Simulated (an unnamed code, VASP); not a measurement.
# ZnSe (Stilleite): VASP beside the unnamed code, part 2 of 2

One calculation is typed for both programs; each brings its own data sets. How far apart do they land? The cell is taken from a series of runs on this material, whose earlier steps may have relaxed, scaled, displaced or heated it; both programs get it as it stands.

VASP 6.6.1 and the unnamed code.

So far: The starting structure; VASP: G0W0 gap, PBE0 form with 5 % exact exchange.

## (3) the unnamed code: G0W0 gap, PBE0 form with 5 % exact exchange

Level of this step: the unnamed code beside VASP: G0W0 on Kohn-Sham DFT, plane waves, PBE0 form with 5 % exact exchange (unnamed code).

The unnamed code runs on its PAW soft_1 files.

The same cell, functional and mesh now go to the unnamed code, which takes its cutoff from its data sets.

input.yaml

```yaml
crystal:
  lattice:
    - [0.0, 2.8338, 2.8338]
    - [2.8338, 0.0, 2.8338]
    - [2.8338, 2.8338, 0.0]
  atoms:
    - { symbol: Zn, position: [0.0, 0.0, 0.0] }
    - { symbol: Se, position: [0.25, 0.25, 0.25] }
kpoints:
  mp_grid: { grid: [6, 6, 6] }
hamiltonian:
  xc: { exchange: pbe, correlation: pbe, exx: { coeff: 0.05 } }
  pseudopotentials: { kind: paw, paw: { folder: soft_1 } }
scf:
  occupations: { method: fixed }
gw:
  n_empty_bands: 189
  ecut_chi: 150.0
  qp_bands: [v2, c2]
  qp_kpoints: band_edges
  screening: { model: contour_deformation }
```

Run with:

```sh
$ dft run input.yaml --threads 3 --pin off --max-ram 92160MiB --backend cuda --events-out ev --progress --plain --runs-dir out --devices 1 --max-vram 13GiB
```

Numbers of over 12 decimals in the logs are rounded to 6 here.

Log:

```text
GPUs: using 1 of 1 available (devices: 1).
Engine: dft, x86_64-unknown-linux-gnu
Pseudopotentials: kind: paw
Pseudopotential: Zn, paw, valence charge 12, recommended cutoff 420 eV (normal), soft_1/Zn.paw
Pseudopotential: Se, paw, valence charge 16, recommended cutoff 420 eV (normal), soft_1/Se.paw
Functional definition: unnamed
  parameter a_1 = 0.05
  exchange = (1 - a_1)*pbe_x + a_1*exact_x
  correlation = pbe_c
davidson cushion auto → on  (no smearing: the cushion is to keep the highest requested band from converging to the state above it; pin scf.eigensolver.cushion to override)
device memory: the entry about to start is reckoned to put 0.5 GiB on a device that reports 59.4 GiB free (of which the cap on the GPU budget leaves the run 13.0 GiB)
GPU FFT provider: cuFFT
GPU libraries: cuBLAS 13.8.2, cuFFT 12.4.0, cuSOLVER 12.3.4
Crystal: 2 atoms, lattice volume = 45.513 Å³
Basis set: ecut = 420 eV, 893 PW (Γ)
Bands: 18, of which v1, the nominal top of the filled ones, is band 14 counted from 1 (13 counted from 0)
Symmetry: 24 space group operations
Space group: F-43m (ITA 216), of the structure as read, at distance tolerance 3.6e-5 Å
k-points: 16 of 216 (time reversal used)
Non-local potential: Zn, projectors of the file, l = 0: 2, l = 1: 2, l = 2: 3, l = 3: 1
Non-local potential: Se, projectors of the file, l = 0: 2, l = 1: 2, l = 2: 3, l = 3: 1
PAW form: soft (Blöchl's): semilocal exchange-correlation on the pseudo side does not see the compensation charge
PAW frozen core: Zn, regenerated for the run's functional, and the local potential with it (the file was generated under x = pbe(κ = 0.804, μ = 0.219515), c = pbe(β = 0.066725))
PAW frozen core: Se, regenerated for the run's functional, and the local potential with it (the file was generated under x = pbe(κ = 0.804, μ = 0.219515), c = pbe(β = 0.066725))
PAW one-centre angular grid: Zn, 590 points (default); XC on 64 Gauss nodes
PAW one-centre angular grid: Se, 590 points (default); XC on 64 Gauss nodes
Initial density: superposition of atomic densities (chi_scale 0.1, normalization cell, long waves kept (reshape's long-wave potential 0.00 eV rms))
Initial wavefunctions: pseudopotential atomic-orbital guess
GPU buffer pool allocated for 19683 grid points (all kernels)
GPU transforms: local potential and band sums: pruned to the plane-wave sphere, on 25×27×27
Functional: x = pbe(κ = 0.804, μ = 0.219515), c = pbe(β = 0.066725), warm-up for x = 0.95 pbe(κ = 0.804, μ = 0.219515) + 0.05 exact, c = pbe(β = 0.066725)
SCF iter   1: F=—  HF=-8789.845521 eV  |F-HF|=—  |Δ(HF+E_count)|=         —  Δρ=6.40e-2  dr2=1.12e0  ethr=1.00e-1  ⟨swp⟩=6.8  Hψ=996  notcnv=0
preconditioner: auto → none  [insulator: Δε(μ)=1.154 eV  Ē_g=12.813 eV  n_scr=14 (ndim 8)  ℏωp=23.4 eV  f_vac=0.060]
SCF iter   2: F=—  HF=-8789.639244 eV  |F-HF|=—  |Δ(HF+E_count)|=   2.06e-1  Δρ=2.86e-2  dr2=2.40e-1  ethr=4.01e-3  ⟨swp⟩=4.1  Hψ=873  notcnv=0
SCF iter   3: F=—  HF=-8789.537097 eV  |F-HF|=—  |Δ(HF+E_count)|=   1.02e-1  Δρ=1.21e-2  dr2=3.59e-2  ethr=8.56e-4  ⟨swp⟩=3.1  Hψ=796  notcnv=0
iter 4 solved again at ethr=5.93e-6 eV; its pass at ethr=1.28e-4 eV (dr2=1.66e-3 eV) is discarded
SCF iter   4: F=—  HF=-8789.532412 eV  |F-HF|=—  |Δ(HF+E_count)|=   4.69e-3  Δρ=2.43e-3  dr2=1.59e-3  ethr=5.93e-6  ⟨swp⟩=4.0  Hψ=1581  notcnv=0
SCF iter   5: F=—  HF=-8789.532849 eV  |F-HF|=—  |Δ(HF+E_count)|=   4.37e-4  Δρ=9.92e-4  dr2=2.80e-4  ethr=5.67e-6  ⟨swp⟩=3.3  Hψ=831  notcnv=0
SCF iter   6: F=-8789.532940 eV  HF=-8789.532945 eV  |F-HF|=5.18e-6  |Δ(HF+E_count)|=   9.59e-5  Δρ=9.27e-5  dr2=2.23e-6  ethr=1.00e-6  ⟨swp⟩=3.1  Hψ=769  notcnv=0
SCF 1 stopped early in 6 iterations: F = -8789.532940 eV  dr2 = 2.23e-6
  greatest PAW one-centre occupation: 1.000 electrons in one spin orbital (limit 2), on the Se atom at site 1 (counted from 0), in its partial waves of l = 2
device memory: the entry about to start is reckoned to put 1.2 GiB on a device that reports 61.1 GiB free (of which the cap on the GPU budget leaves the run 13.0 GiB)
GPU FFT provider: cuFFT
GPU libraries: cuBLAS 13.8.2, cuFFT 12.4.0, cuSOLVER 12.3.4
Initial density: handed on by an earlier stage of this run
Initial wavefunctions: those handed on with the density
GPU buffer pool allocated for 19683 grid points (all kernels)
GPU transforms: local potential and band sums: pruned to the plane-wave sphere, on 25×27×27
Functional: x = 0.95 pbe(κ = 0.804, μ = 0.219515) + 0.05 exact, c = pbe(β = 0.066725)
[...]
GPU FFT provider: cuFFT
GPU libraries: cuBLAS 13.8.2, cuFFT 12.4.0, cuSOLVER 12.3.4
GPU buffer pool allocated for 19683 grid points (all kernels)
GPU transforms: local potential and band sums: pruned to the plane-wave sphere, on 25×27×27
Exchange kernel: α = 0.0500, full range, Wigner–Seitz truncation, v(0) = 15908.8832 eV·Å³, q-mesh 6×6×6, nearest image of the exchange supercell L = 24.05 Å, pair-density grid 15×15×15, without the augmentation charges, whose exchange is taken in its separable form by FFT convolution over the k-point mesh (sized by the pseudopotential files, 24×24×24 at the most), smooth part of the exact exchange by density-matrix convolution in up to 3.18 GiB of GPU memory as planned if the GPU has room (build and FFT work areas not counted)
Frozen-core exchange: fock
[...]
NSCF: frozen V_eff on 1 k-points
device memory: the entry about to start is reckoned to put 0.3 GiB on a device that reports 52.5 GiB free (of which the cap on the GPU budget leaves the run 13.0 GiB)
NSCF: frozen V_eff on 1 k-points
hybrid SCF converged: 2 outer / 7 inner (+6 warm-up), last move |dexx| = 8.17e-10 eV, tail = 5.25e-9 eV
Stability not checked: this state was not tested for a lower state beside it, because the functional holds exact exchange (a hybrid, or Hartree-Fock), whose exchange loop this test does not read (fock_operator; see scf.lower_state_search)
Free energy (F): -8789.846699 eV
Frozen-core exchange: fock
Harris-Foulkes:  -8789.846699 eV  (|F-HF|=3.82e-10)
Internal energy: -8789.846699 eV  (E = F + TS)
E sigma→0 (E₀):  -8789.846699 eV
Fermi energy:    6.350326 eV
--- Per-component energies (eV) ---
  E_band       = -405.023057
  E_kinetic    = 258.061318
  E_local      = -4842.414990  (includes V_loc(G=0)·N_el)
  E_nonlocal   = 467.197004
  E_hartree    = 2240.740992
  E_xc         = -155.974787
  E_vxc        = -134.916808  (∫ρ·V_xc dr)
  E_exx        = -24.282407  (= α·E_x^exact, valence–valence)
  E_paw        = -4012.131186  (= ΣΔE_a)
  E_vpaw       = -585.864697  (= ΣTr[D̂ρ^β])
  E_aug_tail   = -0.000658  (compensation charges beyond the density's cutoff)
  E_ewald      = -2720.942845
  E_core_change = -0.099139  (= ΣΔE_core)
  E_smearing   = -0.000000  (= −TS)
  E_closure    = -0.000000  (closes the sum)
  Σ components = -8789.846699   (vs F -8789.846699, Δ=0.00e0)
--- Band table (eV; the first three rows and the last of 16) ---
  k-point 0: bands = [... 10 lower, -0.1843, 6.3503, 6.3503, 6.3503, 7.9702, 12.5200]
  k-point 1: bands = [... 10 lower, -0.1861, 4.4256, 6.0936, 6.0936, 9.2363, 12.5814]
  k-point 2: bands = [... 10 lower, -0.1784, 2.2039, 5.6579, 5.6579, 9.3752, 13.1984]
  k-point 15: bands = [... 10 lower, 0.0944, 1.5612, 3.6690, 3.7595, 11.1397, 11.5260]
  guard bands above this table: 2 of the run's 18 bands. The solve was not asked for them (output.publish_guard_bands: true or output.eigenvalues: true publishes all)
--- G₀W₀: contour deformation, 7 samples at zero and on the imaginary axis and 3 off it, 216 q-points, 189 empty bands' worth ---
  eigenvalues of the whole cell's RPA ε∞ on this k-mesh (on a slab, of 1 + 4πα/V) = 7.2563, 7.2563, 7.2563; static W/v taken at q = 0 is 0.137812
  bands read: the sum over 203 bands ends inside a degenerate multiplet in 3 slots, whose members it reads at an even weight; the widest, k=1: bands 203 to 204 (counted from 1) at 1/2 each
  gw.qp_kpoints: band_edges: 9 of 16 stored k-points solved, in 1 pass; an edge of the gap read off the rows below is read off those points alone
    valence top: of the k-points left out ik 7 came nearest to being solved in a further pass, in band 14 (counted from 1, as in the quasiparticle table): it holds the edge there only if its correction is more favourable than any solved in that band by at least 0.915 eV; those differ by 0.086 eV
    conduction bottom: of the k-points left out ik 10 came nearest to being solved in a further pass, in band 15 (counted from 1, as in the quasiparticle table): it holds the edge there only if its correction is more favourable than any solved in that band by at least 1.886 eV; those differ by 0.354 eV
    ik  band        ε_KS         Σx   Σc(E_QP)       V_xc       Z   E_QP_lin       E_QP  E_QP is
     0    13      6.3503   -21.5724     1.9796   -18.8768  0.7763     5.6251     5.6344  root
     0    14      6.3503   -21.5724     1.9796   -18.8768  0.7763     5.6251     5.6344  root
     0    15      7.9702    -9.6813    -3.7255   -13.6246  0.8037     8.1887     8.1881  root
     0    16     12.5200    -6.9275    -4.3444   -11.4449  0.7861    12.6935    12.6930  root
     1    13      6.0936   -21.1271     2.0145   -18.3837  0.7749     5.3547     5.3647  root
     1    14      6.0936   -21.1271     2.0145   -18.3837  0.7749     5.3547     5.3647  root
     1    15      9.2363    -9.8557    -3.8012   -13.8621  0.7968     9.4420     9.4414  root
     1    16     12.5814    -7.6222    -4.3287   -12.0872  0.7832    12.7179    12.7176  root
     2    13      5.6579   -20.4523     2.0911   -17.6102  0.7721     4.8959     4.9070  root
     2    14      5.6579   -20.4523     2.0911   -17.6102  0.7721     4.8959     4.9070  root
     2    15      9.3752    -8.7893    -3.9276   -12.9444  0.7992     9.6035     9.6027  root
     2    16     13.1984    -7.1179    -4.4230   -11.6950  0.7785    13.3529    13.3524  root
     3    13      5.4671   -20.1507     2.1217   -17.2690  0.7708     4.6955     4.7072  root
     3    14      5.4671   -20.1507     2.1217   -17.2690  0.7708     4.6955     4.7072  root
     3    15      9.2355    -8.8385    -3.8730   -12.9336  0.8003     9.4583     9.4576  root
     3    16     13.0975    -7.0952    -4.3312   -11.5601  0.7813    13.2315    13.2311  root
     4    13      5.6501   -20.4804     2.0947   -17.6362  0.7722     4.8896     4.9007  root
     4    14      5.6501   -20.4804     2.0947   -17.6362  0.7722     4.8896     4.9007  root
     4    15      9.9709   -10.6865    -3.8683   -14.7683  0.7900    10.1852    10.1845  root
     4    16     11.3695    -6.6491    -4.0995   -10.8583  0.7963    11.4793    11.4791  root
     6    13      4.4250   -19.4405     2.3492   -16.3174  0.7621     3.6370     3.6511  root
     6    14      5.0771   -19.6276     2.1983   -16.6536  0.7678     4.2886     4.3014  root
     6    15     10.3439    -9.1040    -4.0034   -13.3256  0.7932    10.5629    10.5621  root
     6    16     12.4671    -7.1629    -4.2515   -11.5005  0.7842    12.5533    12.5531  root
[...]
9    13      4.5802   -19.0045     2.3093   -15.9032  0.7630     3.7736     3.7881  root
     9    14      4.5802   -19.0045     2.3093   -15.9032  0.7630     3.7736     3.7881  root
     9    15     10.0918    -6.8864    -3.7484   -10.6571  0.8041    10.1141    10.1141  root
     9    16     10.6110    -8.8361    -3.9760   -12.9799  0.7923    10.7793    10.7789  root
    12    13      4.1279   -18.1946     2.3630   -15.0296  0.7585     3.3100     3.3258  root
    12    14      4.1279   -18.1946     2.3630   -15.0296  0.7585     3.3100     3.3258  root
    12    15      9.6375    -6.9529    -3.5519   -10.4335  0.8072     9.5663     9.5662  root
    12    16     10.1499    -8.8317    -3.7934   -12.7930  0.7972    10.3182    10.3178  root
```

Wall time 59 s (1 × NVIDIA H100 80GB HBM3 (shared by up to 6 runs) with 3 threads of AMD EPYC 7R13 (Zen 3), shared host); peak memory 1.4 GiB.

## (4) Comparison

Known differences besides the potentials themselves: exact exchange at q = 0 is treated differently, which shows on coarse meshes; VASP keeps PBE cores, the unnamed code makes them for the functional; fixed occupations in the unnamed code, narrow Gaussian smearing in VASP; the data sets hold 28 valence electrons in the unnamed code (on its PAW soft_1 files) and 26 in VASP; the cutoff is 420 eV in the unnamed code and 430 eV in VASP; the unnamed code integrates over frequency by contour deformation, VASP on a grid of NOMEGA points; the unnamed code's G0W0 levels solve the quasiparticle equation, VASP's are linearised. Total energies have different zeros and are not compared.

Compared:

```csv
quantity,unnamed code,VASP,difference
G0W0 gap on the mesh (eV),2.55,2.81,-0.26
Kohn-Sham gap under it (eV),1.62,1.61,+0.01
```

VASP's log warns that its frequency grid doesn't suit quasiparticle energies on this mesh.

## (5) Outcome

```
difference in G0W0 gap on the mesh (G0W0 gap, PBE0 form with 5 % exact exchange) : -0.26 eV
```

**Reading.** The difference in G0W0 gap on the mesh is -0.26 eV (G0W0 gap, PBE0 form with 5 % exact exchange). The data sets hold unlike numbers of valence electrons (28 in the unnamed code and 26 in VASP), so part of the differences may come from the potentials. What causes the difference of the G0W0 gap, PBE0 form with 5 % exact exchange pair stays open here. How closely two codes agree says nothing of how well the functional describes the real material.

## A fault in the set-up: too few frequencies

The input and log of the run discussed here aren't shown above.

The log of VASP's G0W0 run flags a fault:

```text
 -----------------------------------------------------------------------------
|                                                                             |
|           W    W    AA    RRRRR   N    N  II  N    N   GGGG   !!!           |
|           W    W   A  A   R    R  NN   N  II  NN   N  G    G  !!!           |
|           W    W  A    A  R    R  N N  N  II  N N  N  G       !!!           |
|           W WW W  AAAAAA  RRRRR   N  N N  II  N  N N  G  GGG   !            |
|           WW  WW  A    A  R   R   N   NN  II  N   NN  G    G                |
|           W    W  A    A  R    R  N    N  II  N    N   GGGG   !!!           |
|                                                                             |
|     Automatic setting of frequency mesh for GW failed. Frequency mesh       |
|     properly not suitable for determining QP energies. Consider             |
|     increasing number of kpoints.                                           |
|                                                                             |
 -----------------------------------------------------------------------------
```

The input set NOMEGA = 64 and nothing else about the grid, which reaches 305 eV with a spacing of 1.29 eV near 10 eV. Its first step, 1.36 eV, is too large beside a starting gap of 1.61 eV. The warning suggests more k points, but the grid itself can be refined on the same mesh. Unless CSHIFT is set, fewer frequencies also mean a wider broadening of the response, and a wide broadening shifts the quasiparticle levels.

The cure is more frequencies, with the end of the grid's dense part (OMEGAMAX) set by hand. CSHIFT is fixed as well, or the broadening would change with every grid. After a fresh ground state and empty bands, the GW step runs with these changes:

```diff
-NOMEGA = 64
+NOMEGA = 384
+MAXMEM = 1400
+OMEGAMAX = 30
+CSHIFT = 0.2
```

MAXMEM only caps each rank's memory. Started by `mpirun -np 16 vasp_std`, it gives these band edges in OUTCAR:

```text
 k-point   1 :       0.0000    0.0000    0.0000
  band No.  KS-energies  QP-energies   sigma(KS)   V_xc(KS)     V^pw_x(r,r')   Z            occupation Imag(sigma)
    ...
     13       2.3823       1.7093     -15.8858     -15.0155     -17.6840       0.7733       2.0000       0.0294
     14       3.9919       4.2145     -10.6064     -10.8847      -6.9641       0.7998       0.0000      -0.0357
```

One finer run alone wouldn't show convergence, so it is part of a series:

| run | NOMEGA | OMEGAMAX (eV) | CSHIFT (eV) | spacing near 10 eV (eV) | grid warning | gap (eV) |
| --- | --- | --- | --- | --- | --- | --- |
| first run | 64 | default | default | 1.29 | yes | 2.809 |
| the same again | 64 | default | default | 1.29 | yes | 2.809 |
| test | 192 | 30 | 0.4 | 0.30 | no | 2.521 |
| test | 192 | 30 | 0.2 | 0.30 | no | 2.505 |
| rerun | 384 | 30 | 0.2 | 0.15 | no | 2.505 |

Doubling the grid from 192 to 384 points moves the gap by under 1 meV, and the warning is gone. Halving the broadening from 0.4 to 0.2 eV moves it by 16 meV. The rerun is thus converged in the frequency integration to about 0.02 eV. The first run was on 8 MPI ranks of AMD EPYC 7R43 (Zen 3), shared host. The new runs used another build of VASP 6.6.1, on 16 MPI ranks of AMD EPYC (Zen 5) in a virtual machine, shared host.

The quasiparticle gap on this mesh is 2.51 eV, not 2.81 eV: the first grid put it 0.30 eV (12 %) too high. The GW correction to the starting gap is +0.90 eV in place of +1.20 eV. Anything else that rests on VASP's first quasiparticle levels still carries the first grid's error. Convergence in the bands, the response cutoff and the k mesh is a separate matter, which this test doesn't settle.

Beside the unnamed code, whose run is unchanged:

| quantity (eV) | unnamed code | VASP, first | VASP, rerun | difference, first | difference, rerun |
| --- | --- | --- | --- | --- | --- |
| G0W0 gap | 2.55 | 2.81 | 2.51 | -0.26 | +0.05 |

The two programs' G0W0 gaps were 0.26 eV apart, and now are 0.05 eV apart. Most of the first difference came from VASP's frequency grid.

[Lines on the potential files, build, host, timing and source positions are cut from VASP's logs without a mark.]

[Logs are printed without paths, hosts, clocks, repeated set-up lines and the standing remarks that a program may print on its own settings, such as how far it seeks lower states.]

[Hosts, paths, dates, database ids (printed as entryN), source tags and the programs' standing remarks are cut or masked in the printed files.]

[VASP runs that did not converge can be left out without a line of their own.]
